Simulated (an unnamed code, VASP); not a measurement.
MgO: VASP beside the unnamed code

```
CELL_PARAMETERS angstrom
0.00000 2.13515 2.13515
2.13515 0.00000 2.13515
2.13515 2.13515 0.00000
ATOMIC_POSITIONS crystal
Mg 0.00000 0.00000 0.00000
O 0.47658 0.47658 0.52342
```

Change from the starting cell: all O atoms moved -0.100 Å, as atom 2 along Cartesian [0 0 1].

Alike in both runs: task single point; functional LDA; k mesh 10 × 10 × 10; occupations gaussian, width 0.05 eV; no spin polarisation.

|  | VASP | unnamed code |
| --- | --- | --- |
| version | VASP 6.6.1 | unnamed code |
| potentials or method | VASP PAW LDA potentials, release 64 (Mg_sv, O), cutoff 600 eV | scalar-relativistic, plane waves, PAW |
| valence electrons in the cell | 16 | 16 |

The unnamed code gave:

```
gap on the k mesh at the Fermi level (eV) : 4.26
least direct gap on the mesh (eV)         : 4.26
rms of the force components (eV/Å)        : 0.247
```

**Question.** What did VASP give for the same quantities?

**Answer.** gap on the k mesh at the Fermi level (eV): 4.29; least direct gap on the mesh (eV): 4.29; rms of the force components (eV/Å): 0.259.

LDA's correlation is that of Perdew and Zunger in VASP and of Perdew and Wang (1992) in the unnamed code. Atom by atom the forces differ by 0.012 eV/Å (rms over components).

Noted on VASP's run: the cutoff is short for stress, so the pressure is rough.

Checking the settings:

A setting needs another look in the VASP run above. ENCUT = 600 eV leaves little margin over the default cutoff (ENMAX) of the Mg_sv potential. An incomplete basis shows most in the stress, where it acts as a false pressure (Pulay stress), and so also in a relaxed cell. The usual choice for stresses is about 1.3 times the largest ENMAX.

The run was repeated with this line in the INCAR, and nothing else changed:

```
ENCUT = 650
```

|  | first run | second run |
| --- | --- | --- |
| pressure (GPa) | -10.58 | -10.93 |
| gap on the k mesh (eV) | 4.29 | 4.29 |
| largest force on an atom (eV/Å) | 0.448 | 0.447 |

With the change the pressure falls by 0.35 GPa. As far as this setting goes, the second run's values are the better ones. The other settings and the input cell are as before, and weren't tested.

Both runs used VASP 6.6.1, the later one in a build with local bug fixes that don't change this comparison.

The VASP run was launched with:

```sh
cat potpaw_LDA.64/Mg_sv/POTCAR potpaw_LDA.64/O/POTCAR > POTCAR
mpirun -np 1 vasp_std > vasp.out
```
